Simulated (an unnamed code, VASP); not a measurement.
# ZnSe (Stilleite): VASP beside the unnamed code, part 2 of 2

One calculation is typed for both programs; each brings its own data sets. How far apart do they land? The cell is taken from a series of runs on this material, whose earlier steps may have relaxed, scaled, displaced or heated it; both programs get it as it stands.

VASP 6.6.1 and the unnamed code.

So far: The structure; the unnamed code: zone-centre phonons, LDA.

### Step 3. VASP: zone-centre phonons, LDA

Level of this step: LDA; plane waves and PAW (Zn, Se) (VASP).

The same cell, functional (in two slightly different forms) and mesh now go to VASP, with its own data sets.

Lines of VASP's logs that name or quote its potential files are left out.

INCAR reads:

```
SYSTEM = ZnSe
PREC = Accurate
ENCUT = 500
EDIFF = 1E-08
NELM = 120
ISMEAR = 0
SIGMA = 0.01
LREAL = .FALSE.
ALGO = Normal
GGA = CA
NBANDS = 15
LORBIT = 11
LWAVE = .FALSE.
LCHARG = .FALSE.
ISIF = 2
IBRION = 8
LEPSILON = .TRUE.
LASPH = .TRUE.
GGA_COMPAT = .FALSE.
EFERMI = MIDGAP
KPAR = 2
```

POSCAR reads:

```
ZnSe
1.0
    0.0000000000      2.7837680190      2.7837680190
    2.7837680190      0.0000000000      2.7837680190
    2.7837680190      2.7837680190      0.0000000000
Zn Se
1 1
Direct
    0.0000000000      0.0000000000      0.0000000000
    0.2500000000      0.2500000000      0.2500000000
```

KPOINTS reads:

```
Automatic mesh
0
Gamma
8 8 8
0 0 0
```

The projector-augmented-wave data sets are Zn and Se (LDA family, release 64).

Run with:

```console
$ mpirun -np 2 vasp_std
```

Numbers of over 12 decimals in the logs are rounded to 6 here.

Output:

```text
[banner, memory and clock lines left out]
running    2 mpi-ranks, on    1 nodes
 distrk:  each k-point on    1 cores,    2 groups
 distr:  one band on    1 cores,    1 groups

 POSCAR found type information on POSCAR ZnSe
 POSCAR found :  2 types and       2 ions
 LDA part: xc-table for (Slater(with rela. corr.)+CA(PZ))
 , standard interpolation
 POSCAR, INCAR and KPOINTS ok, starting setup
 FFT: planning ... GRIDC
 FFT: planning ... GRID_SOFT
 FFT: planning ... GRID
 WAVECAR not read
 entering main loop
       N       E                     dE             d eps       ncg     rms          rms(c)
DAV:   1     0.843109203150E+02    0.84311E+02   -0.87992E+03   870   0.135E+03
DAV:   2    -0.236722370360E+01   -0.86678E+02   -0.82092E+02   989   0.259E+02
DAV:   3    -0.763943919870E+01   -0.52722E+01   -0.52542E+01  1052   0.631E+01
DAV:   4    -0.768361179601E+01   -0.44173E-01   -0.44168E-01  1052   0.617E+00
DAV:   5    -0.768384108855E+01   -0.22929E-03   -0.22929E-03  1094   0.402E-01    0.529E+00
DAV:   6    -0.740301943302E+01    0.28082E+00   -0.59299E-01  1216   0.273E+01    0.399E+00
DAV:   7    -0.737665681337E+01    0.26363E-01   -0.16494E-01  1010   0.413E+00    0.165E+00
DAV:   8    -0.737221957446E+01    0.44372E-02   -0.35952E-03  1304   0.841E-01    0.427E-01
DAV:   9    -0.737165800544E+01    0.56157E-03   -0.95872E-04  1003   0.262E-01    0.588E-02
DAV:  10    -0.737167547571E+01   -0.17470E-04   -0.11992E-04  1093   0.117E-01    0.184E-02
DAV:  11    -0.737166837517E+01    0.71005E-05   -0.15568E-05  1311   0.642E-02    0.459E-03
DAV:  12    -0.737166841326E+01   -0.38093E-07   -0.25708E-06  1080   0.119E-02    0.121E-03
DAV:  13    -0.737166843731E+01   -0.24044E-07   -0.88627E-08  1066   0.250E-03    0.492E-04
DAV:  14    -0.737166843809E+01   -0.78580E-09   -0.59469E-10   624   0.331E-04
   1 F= -.73716684E+01 E0= -.73716684E+01  d E =0.000000E+00
 Linear response reoptimize wavefunctions to high precision
DAV:   1    -0.737166843719E+01    0.90176E-09   -0.14124E-09   813   0.682E-04
DAV:   2    -0.737166843726E+01   -0.69804E-10   -0.44581E-10   519   0.154E-04
 Linear response G [H, r] |phi>, progress :
  Direction:   1
       N       E                     dE             d eps       ncg     rms
RMM:   1    -0.534545052786E+02   -0.53455E+02    0.16660E+02  1433   0.694E+01
RMM:   2    -0.552693138682E+02   -0.18148E+01   -0.10380E+01  1487   0.239E+01
RMM:   3    -0.553909161106E+02   -0.12160E+00   -0.43636E-01  1545   0.504E+00
[... 10 lines left out ...]
RMM:  14    -0.553996524200E+02   -0.19838E-06   -0.17827E-03   830   0.798E-04
RMM:  15    -0.553996519397E+02    0.48035E-06   -0.17880E-03   807   0.787E-04
RMM:  16    -0.553996517210E+02    0.21867E-06   -0.18107E-03   733   0.798E-04
 Linear response G [H, r] |phi>, progress :
  Direction:   2
       N       E                     dE             d eps       ncg     rms
RMM:   1    -0.545532724577E+02   -0.54553E+02    0.13443E+02  1428   0.677E+01
RMM:   2    -0.569673277407E+02   -0.24141E+01   -0.88440E+00  1469   0.220E+01
RMM:   3    -0.570582201984E+02   -0.90892E-01   -0.35908E-01  1533   0.448E+00
[... 9 lines left out ...]
RMM:  13    -0.570637987525E+02   -0.38536E-06    0.79751E-04   908   0.853E-04
RMM:  14    -0.570637982406E+02    0.51184E-06    0.71678E-04   842   0.817E-04
RMM:  15    -0.570637988065E+02   -0.56589E-06    0.78046E-04   788   0.820E-04
RMM:  16    -0.570637979446E+02    0.86195E-06    0.64560E-04   722   0.814E-04
 Linear response G [H, r] |phi>, progress :
  Direction:   3
[...]
RMM:  13    -0.439712206564E+02   -0.16929E-07   -0.17808E-05   877   0.384E-04
RMM:  14    -0.439712206528E+02    0.36668E-08   -0.23032E-05   827   0.367E-04
RMM:  15    -0.439712206510E+02    0.17231E-08   -0.21762E-05   777   0.366E-04
RMM:  16    -0.439712206590E+02   -0.79488E-08   -0.23433E-05   705   0.362E-04
[...]
Linear response to external field, progress :
  Direction:   1
       N       E                     dE             d eps       ncg     rms          rms(c)
RMM:   1    -0.808282409728E+00   -0.80828E+00   -0.33938E+00  3885   0.363E+00
RMM:   2    -0.903731045452E+00   -0.95449E-01   -0.13972E-02  4984   0.707E-01    0.141E+00
RMM:   3    -0.865626732339E+00    0.38104E-01   -0.23265E-02  4832   0.845E-01    0.760E-01
RMM:   4    -0.879919968845E+00   -0.14293E-01   -0.26577E-02  5019   0.870E-01    0.140E-01
RMM:   5    -0.887601458915E+00   -0.76815E-02   -0.12600E-03  4999   0.184E-01    0.301E-02
RMM:   6    -0.888385985690E+00   -0.78453E-03   -0.65119E-05  4806   0.449E-02    0.156E-02
RMM:   7    -0.888640996938E+00   -0.25501E-03   -0.11275E-05  5061   0.129E-02    0.122E-03
RMM:   8    -0.888655757886E+00   -0.14761E-04   -0.73027E-07  4973   0.258E-03    0.843E-04
RMM:   9    -0.888653266733E+00    0.24912E-05   -0.64134E-07  5177   0.892E-04    0.848E-05
RMM:  10    -0.888655185439E+00   -0.19187E-05    0.98194E-07  4109   0.243E-04    0.374E-05
RMM:  11    -0.888655697011E+00   -0.51157E-06    0.15432E-06  3705   0.121E-04    0.886E-06
 change of polarisation eV/A/(eV/A) component  1 :     1.686     0.450     0.205
 dielectric tensor                  component  1 :     8.072     1.887     0.859
 Linear response to external field, progress :
  Direction:   2
       N       E                     dE             d eps       ncg     rms          rms(c)
RMM:   1    -0.809058887253E+00   -0.80906E+00   -0.34015E+00  3880   0.363E+00
RMM:   2    -0.903713360021E+00   -0.94654E-01   -0.13902E-02  4988   0.706E-01    0.141E+00
RMM:   3    -0.865619599250E+00    0.38094E-01   -0.23270E-02  4830   0.845E-01    0.760E-01
RMM:   4    -0.879916756465E+00   -0.14297E-01   -0.26691E-02  5017   0.871E-01    0.140E-01
RMM:   5    -0.887594809756E+00   -0.76781E-02   -0.12962E-03  4999   0.184E-01    0.300E-02
RMM:   6    -0.888375480182E+00   -0.78067E-03   -0.76290E-05  4809   0.452E-02    0.156E-02
RMM:   7    -0.888628412063E+00   -0.25293E-03   -0.13100E-05  5063   0.130E-02    0.123E-03
RMM:   8    -0.888643675322E+00   -0.15263E-04   -0.11586E-06  4969   0.259E-03    0.845E-04
RMM:   9    -0.888641049504E+00    0.26258E-05   -0.57459E-07  5179   0.892E-04    0.851E-05
RMM:  10    -0.888642968657E+00   -0.19192E-05   -0.24278E-08  4089   0.239E-04    0.373E-05
RMM:  11    -0.888643470889E+00   -0.50223E-06   -0.86077E-08  3697   0.119E-04    0.868E-06
 change of polarisation eV/A/(eV/A) component  2 :     0.437     1.686     0.178
 dielectric tensor                  component  2 :     1.834     8.072     0.747
 Linear response to external field, progress :
  Direction:   3
       N       E                     dE             d eps       ncg     rms          rms(c)
RMM:   1    -0.808000435463E+00   -0.80800E+00   -0.33910E+00  3883   0.363E+00
RMM:   2    -0.903813238457E+00   -0.95813E-01   -0.14403E-02  4985   0.708E-01    0.141E+00
RMM:   3    -0.865633256567E+00    0.38180E-01   -0.23238E-02  4833   0.845E-01    0.760E-01
RMM:   4    -0.879931112647E+00   -0.14298E-01   -0.26607E-02  5014   0.870E-01    0.140E-01
RMM:   5    -0.887598629461E+00   -0.76675E-02   -0.12932E-03  4999   0.184E-01    0.300E-02
RMM:   6    -0.888389433543E+00   -0.79080E-03   -0.75652E-05  4807   0.451E-02    0.156E-02
RMM:   7    -0.888639840159E+00   -0.25041E-03   -0.13052E-05  5057   0.129E-02    0.122E-03
RMM:   8    -0.888654650431E+00   -0.14810E-04   -0.12869E-06  4975   0.261E-03    0.842E-04
RMM:   9    -0.888652114474E+00    0.25360E-05   -0.62205E-07  5178   0.899E-04    0.835E-05
RMM:  10    -0.888654021952E+00   -0.19075E-05   -0.25253E-08  4096   0.246E-04    0.378E-05
RMM:  11    -0.888654543223E+00   -0.52127E-06   -0.11879E-07  3699   0.120E-04    0.876E-06
 change of polarisation eV/A/(eV/A) component  3 :     0.346     0.309     1.686
 dielectric tensor                  component  3 :     1.451     1.296     8.072
 Linear response DOF=           2
 Linear response progress:
  Degree of freedom:   1/  2
       N       E                     dE             d eps       ncg     rms          rms(c)
RMM:   1    -0.212885910568E+00   -0.21289E+00   -0.83440E-03  3987   0.207E+00
RMM:   2    -0.211079597304E+00    0.18063E-02   -0.25782E-03  4542   0.384E-01    0.898E-02
RMM:   3    -0.210836048566E+00    0.24355E-03   -0.23275E-05  5077   0.476E-02    0.539E-02
RMM:   4    -0.210549549129E+00    0.28650E-03   -0.15971E-05  5286   0.286E-02    0.277E-03
RMM:   5    -0.210567652961E+00   -0.18104E-04    0.28563E-07  5413   0.548E-03    0.726E-04
RMM:   6    -0.210565940150E+00    0.17128E-05   -0.33378E-07  5518   0.103E-03    0.328E-04
RMM:   7    -0.210565533143E+00    0.40701E-06   -0.32317E-08  5367   0.305E-04    0.449E-05
RMM:   8    -0.210565226298E+00    0.30685E-06   -0.50452E-08  5382   0.106E-04    0.113E-05
RMM:   9    -0.210565220750E+00    0.55473E-08   -0.12829E-09  5636   0.382E-05    0.490E-06
 first order change of Fermi-energy   0.41657E+00
 force on displaced ion       1 direction 1 :  -6.297   0.000   0.000
 Born effective charge ion    1 direction 1 :   1.978   0.000   0.000
 Linear response progress:
  Degree of freedom:   2/  2
       N       E                     dE             d eps       ncg     rms          rms(c)
RMM:   1    -0.824778581134E-01   -0.82478E-01    0.10549E-01  6793   0.177E+00
RMM:   2    -0.819280393123E-01    0.54982E-03   -0.32521E-03  4527   0.498E-01    0.122E-01
RMM:   3    -0.820891025551E-01   -0.16106E-03   -0.17062E-04  5008   0.102E-01    0.666E-02
RMM:   4    -0.823814105868E-01   -0.29231E-03   -0.27179E-05  5042   0.451E-02    0.823E-03
RMM:   5    -0.823889331975E-01   -0.75226E-05    0.24529E-06  5100   0.878E-03    0.393E-03
RMM:   6    -0.823802846618E-01    0.86485E-05    0.55076E-07  5083   0.226E-03    0.170E-03
RMM:   7    -0.823761660955E-01    0.41186E-05   -0.47036E-08  5107   0.870E-04    0.306E-04
RMM:   8    -0.823780639319E-01   -0.18978E-05   -0.57378E-10  5284   0.280E-04    0.438E-05
RMM:   9    -0.823782540507E-01   -0.19012E-06    0.11106E-08  5282   0.889E-05    0.142E-05
RMM:  10    -0.823781432770E-01    0.11077E-06    0.40084E-10  5182   0.225E-05    0.372E-06
RMM:  11    -0.823781508850E-01   -0.76080E-08    0.12090E-10  4637   0.755E-06    0.219E-06
 first order change of Fermi-energy  -0.41637E+00
 force on displaced ion       2 direction 1 :  -6.377  -0.000  -0.000
 Born effective charge ion    2 direction 1 :  -2.033   0.000   0.000
 Born effective charges drift removed
 Linear response finished
```

Hardware: 2 MPI ranks of AMD EPYC 7R43 (Zen 3), shared host.

From OUTCAR (step 3):

```text
ion  position               nearest neighbor table
   1  0.000  0.000  0.000-   2 2.41   2 2.41   2 2.41   2 2.41
   2  0.250  0.250  0.250-   1 2.41   1 2.41   1 2.41   1 2.41

  LATTYP: Found a face centered cubic cell.
 ALAT       =     5.5675360380

 Subroutine GETGRP returns: Found 24 space group operations
 (whereof 24 operations were pure point group operations)

The static configuration has the point symmetry T_d .

 Found     29 irreducible k-points:

   k-points           NKPTS =     29   k-points in BZ     NKDIM =     29   number of bands    NBANDS=     15

   dimension x,y,z NGX =    30 NGY =   30 NGZ =   30
   dimension x,y,z NGXF=    60 NGYF=   60 NGZF=   60

   ENCUT  =  500.0 eV  36.75 Ry    6.06 a.u.   7.18  7.18  7.18*2*pi/ulx,y,z

   NELECT =      18.0000    total number of electrons

 k-points in reciprocal lattice and weights: Automatic mesh
   0.00000000  0.00000000  0.00000000       0.002
   0.12500000  0.00000000  0.00000000       0.016
   0.25000000  0.00000000  0.00000000       0.016
   0.37500000  0.00000000  0.00000000       0.016
   0.50000000  0.00000000  0.00000000       0.008
   0.12500000  0.12500000  0.00000000       0.012
   0.25000000  0.12500000  0.00000000       0.047
   0.37500000  0.12500000  0.00000000       0.047
   0.50000000  0.12500000  0.00000000       0.047
[...]
-0.37500000  0.50000000  0.12500000       0.023
  -0.25000000  0.50000000  0.25000000       0.012

 average (electrostatic) potential at core
       1 -37.8584       2 -61.8061

  Total        0.0987737      0.0987737      0.0987737      0.0000000      0.0000000      0.0000000
  in kB        3.6679449      3.6679449      3.6679449      0.0000000      0.0000000      0.0000000
  external PRESSURE =       3.6679449 kB  Pullay stress =       0.0000000 kB

  energy-cutoff  :      500.00
  volume of cell :       43.14
      direct lattice vectors                 reciprocal lattice vectors
     0.000000000  2.783768019  2.783768019    -0.179612668  0.179612668  0.179612668
     2.783768019  0.000000000  2.783768019     0.179612668 -0.179612668  0.179612668
     2.783768019  2.783768019  0.000000000     0.179612668  0.179612668 -0.179612668

 POSITION                                       TOTAL-FORCE (eV/Angst)
 -----------------------------------------------------------------------------------
      0.00000      0.00000      0.00000         0.000000      0.000000      0.000000
      1.39188      1.39188      1.39188        -0.000000     -0.000000     -0.000000
 -----------------------------------------------------------------------------------
    total drift:                               -0.000000     -0.000000      0.000000

 MACROSCOPIC STATIC DIELECTRIC TENSOR (including local field effects in DFT)
 ------------------------------------------------------
           8.071773    -0.000000     0.000000
           0.000000     8.071773     0.000000
          -0.000000     0.000000     8.071773
 ------------------------------------------------------

 PIEZOELECTRIC TENSOR (including local field effects)  for field in x, y, z        (C/m^2)
          XX          YY          ZZ          XY          YZ          ZX
  --------------------------------------------------------------------------------
  x     0.00000    -0.00000     0.00000     0.00000    -0.70031     0.00000
  y     0.00000     0.00000     0.00000     0.00000     0.00000    -0.70031
  z     0.00000     0.00000    -0.00000    -0.70031     0.00000     0.00000

 BORN EFFECTIVE CHARGES (including local field effects) (in |e|, cummulative output)
 ---------------------------------------------------------------------------------
 ion    1
    1     2.00476     0.00000     0.00000
    2     0.00000     2.00476    -0.00000
    3     0.00000     0.00000     2.00476
 ion    2
    1    -2.00476     0.00000     0.00000
    2     0.00000    -2.00476     0.00000
    3    -0.00000    -0.00000    -2.00476

 Eigenvectors and eigenvalues of the dynamical matrix
 ----------------------------------------------------

   1 f  =    6.578374 THz    41.333142 2PiTHz  219.430932 cm-1    27.205956 meV
             X         Y         Z           dx          dy          dz
      0.000000  0.000000  0.000000     0.737465    0.000000    0.000000
      1.391884  1.391884  1.391884    -0.675385    0.000000    0.000000

   2 f  =    6.578374 THz    41.333142 2PiTHz  219.430932 cm-1    27.205956 meV
             X         Y         Z           dx          dy          dz
      0.000000  0.000000  0.000000    -0.000000   -0.737465    0.000000
      1.391884  1.391884  1.391884     0.000000    0.675385    0.000000

   3 f  =    6.578374 THz    41.333142 2PiTHz  219.430932 cm-1    27.205956 meV
             X         Y         Z           dx          dy          dz
      0.000000  0.000000  0.000000    -0.000000   -0.000000   -0.737465
      1.391884  1.391884  1.391884    -0.000000   -0.000000    0.675385

   4 f/i=    0.020801 THz     0.130698 2PiTHz    0.693856 cm-1     0.086027 meV
             X         Y         Z           dx          dy          dz
      0.000000  0.000000  0.000000    -0.567502   -0.239098    0.277343
      1.391884  1.391884  1.391884    -0.619665   -0.261076    0.302835

   5 f/i=    0.020801 THz     0.130698 2PiTHz    0.693856 cm-1     0.086027 meV
             X         Y         Z           dx          dy          dz
      0.000000  0.000000  0.000000     0.336326   -0.542645    0.220378
      1.391884  1.391884  1.391884     0.367240   -0.592524    0.240635

   6 f/i=    0.020801 THz     0.130698 2PiTHz    0.693856 cm-1     0.086027 meV
             X         Y         Z           dx          dy          dz
      0.000000  0.000000  0.000000    -0.144816   -0.323286   -0.575030
      1.391884  1.391884  1.391884    -0.158127   -0.353002   -0.627886

 MACROSCOPIC STATIC DIELECTRIC TENSOR IONIC CONTRIBUTION
 ------------------------------------------------------
           2.659869     0.000000     0.000000
           0.000000     2.659869     0.000000
           0.000000     0.000000     2.659869
 ------------------------------------------------------

 ELASTIC MODULI CONTR FROM IONIC RELAXATION (kBar)
 Direction    XX          YY          ZZ          XY          YZ          ZX
 --------------------------------------------------------------------------------
 XX          -0.0000      0.0000      0.0000     -0.0000      0.0000      0.0000
 YY           0.0000     -0.0000     -0.0000     -0.0000     -0.0000      0.0000
 ZZ           0.0000     -0.0000     -0.0000      0.0000     -0.0000      0.0000
 XY          -0.0000     -0.0000      0.0000   -231.9969      0.0000      0.0000
 YZ           0.0000     -0.0000     -0.0000      0.0000   -231.9969      0.0000
 ZX           0.0000      0.0000      0.0000      0.0000      0.0000   -231.9969
 --------------------------------------------------------------------------------

 PIEZOELECTRIC TENSOR IONIC CONTR  for field in x, y, z        (C/m^2)
          XX          YY          ZZ          XY          YZ          ZX
  --------------------------------------------------------------------------------
  x    -0.00000     0.00000     0.00000     0.00000     0.73917     0.00000
  y    -0.00000    -0.00000    -0.00000    -0.00000     0.00000     0.73917
  z     0.00000     0.00000    -0.00000     0.73917     0.00000     0.00000
```

### Step 4. Differences

Known differences besides the potentials themselves: the two LDA forms differ slightly; fixed occupations in the unnamed code, narrow Gaussian smearing in VASP; VASP's response is taken on the typed mesh, the unnamed code refines its own for the field response alone; the data sets hold 28 valence electrons in the unnamed code (on its default PAW (the set named soft_2) files) and 18 in VASP; the cutoff is 420 eV in the unnamed code and 500 eV in VASP; VASP's log shows a relativistic correction to its local exchange, the unnamed code's none. Total energies have different zeros and are not compared.

Compared:

```
                                     quantity  unnamed  VASP  difference
                                        ε∞ xx    7.52   8.07     -6.85 %
                                        ε∞ yy    7.52   8.07     -6.85 %
                                        ε∞ zz    7.52   8.07     -6.85 %
Born charge of Zn1 (mean of the diagonal) (e)    1.97   2.00       -0.03
Born charge of Se2 (mean of the diagonal) (e)   -1.97  -2.00       +0.03
                   optical mode 1 to 3 (cm⁻¹)   217.8  219.4     -0.72 %
```

Modes are paired by rising frequency, not by their patterns, so a pair may set unlike modes beside each other; they are those without the splitting of longitudinal modes.

### Step 5. Summary of results

```
difference in ε∞ xx (zone-centre phonons, LDA) : -6.9 %
```

**Reading.** The difference in ε∞ xx is -6.9 % (zone-centre phonons, LDA), beyond the 5 % picked in this series as the mark of a large difference. The data sets hold unlike numbers of valence electrons (28 in the unnamed code and 18 in VASP), so part of the differences comes from the potentials. What causes the difference of the zone-centre phonons, LDA pair stays open here. Such differences can come from data sets, numerical settings and the points named under the comparisons, not from the functional's error against experiment.

### Rerun: too coarse a k mesh for the dielectric tensor

The dielectric tensor of VASP's phonon run in step 3 comes from a 8×8×8 mesh. It converges far more slowly with the k mesh than the energy does, because the transitions with the least energy weigh most and often lie in a small part of the zone. VASP doesn't warn of that, so only denser meshes can show it.

The rerun has a denser mesh (without the modes, to save time). Changes to INCAR:

```diff
-IBRION = 8
```

KPOINTS:

```
Automatic mesh
0
Gamma
24 24 24
0 0 0
```

VASP rounds the bands to 16 for these ranks. Before and after:

| run | k mesh | ε∞ xx | Born charge xx of the first Zn (e) | Born charge xx of the first Se (e) |
| --- | --- | --- | --- | --- |
| first run | 8×8×8 | 8.072 | 2.005 | -2.005 |
| the same again | 8×8×8 | 8.072 | 2.005 | -2.005 |
| test | 12×12×12 | 7.522 | 1.970 | -1.970 |
| test | 16×16×16 | 7.441 | 1.966 | -1.966 |
| rerun | 24×24×24 | 7.421 | 1.966 | -1.966 |

The last two rows agree within 0.021 in ε∞ and 0.001 e, so these results are converged in this setting to about that. The first run was on 2 MPI ranks of AMD EPYC 7R43 (Zen 3), shared host. The new runs used another build of VASP 6.6.1, on 16 MPI ranks of AMD EPYC (Zen 3) in a virtual machine, shared host.

ε∞ xx goes from 8.072 to 7.421 (-8.1 %). The new values replace the first ones. The other numbers above are still those of the first settings.

Beside the unnamed code, whose run is unchanged and keeps its own mesh (differences are the unnamed code less VASP):

| quantity | unnamed code | VASP, first | VASP, rerun | difference, first | difference, rerun |
| --- | --- | --- | --- | --- | --- |
| ε∞ xx | 7.519 | 8.072 | 7.421 | -0.553 | +0.098 |
| mean Born charge of the first Zn (e) | 1.973 | 2.005 | 1.966 | -0.032 | +0.007 |
| mean Born charge of the first Se (e) | -1.973 | -2.005 | -1.966 | +0.032 | -0.007 |

The rerun lies closer to the unnamed code in every row, so VASP's set-up was at least part of the first difference there.

[Lines on the potential files, build, host, timing and source positions are cut from VASP's logs without a mark.]

[Logs are printed without paths, hosts, clocks, repeated set-up lines and the standing remarks that a program may print on its own settings, such as how far it seeks lower states.]

[Hosts, paths, dates, database ids (printed as entryN), source tags and the programs' standing remarks are cut or masked in the printed files.]
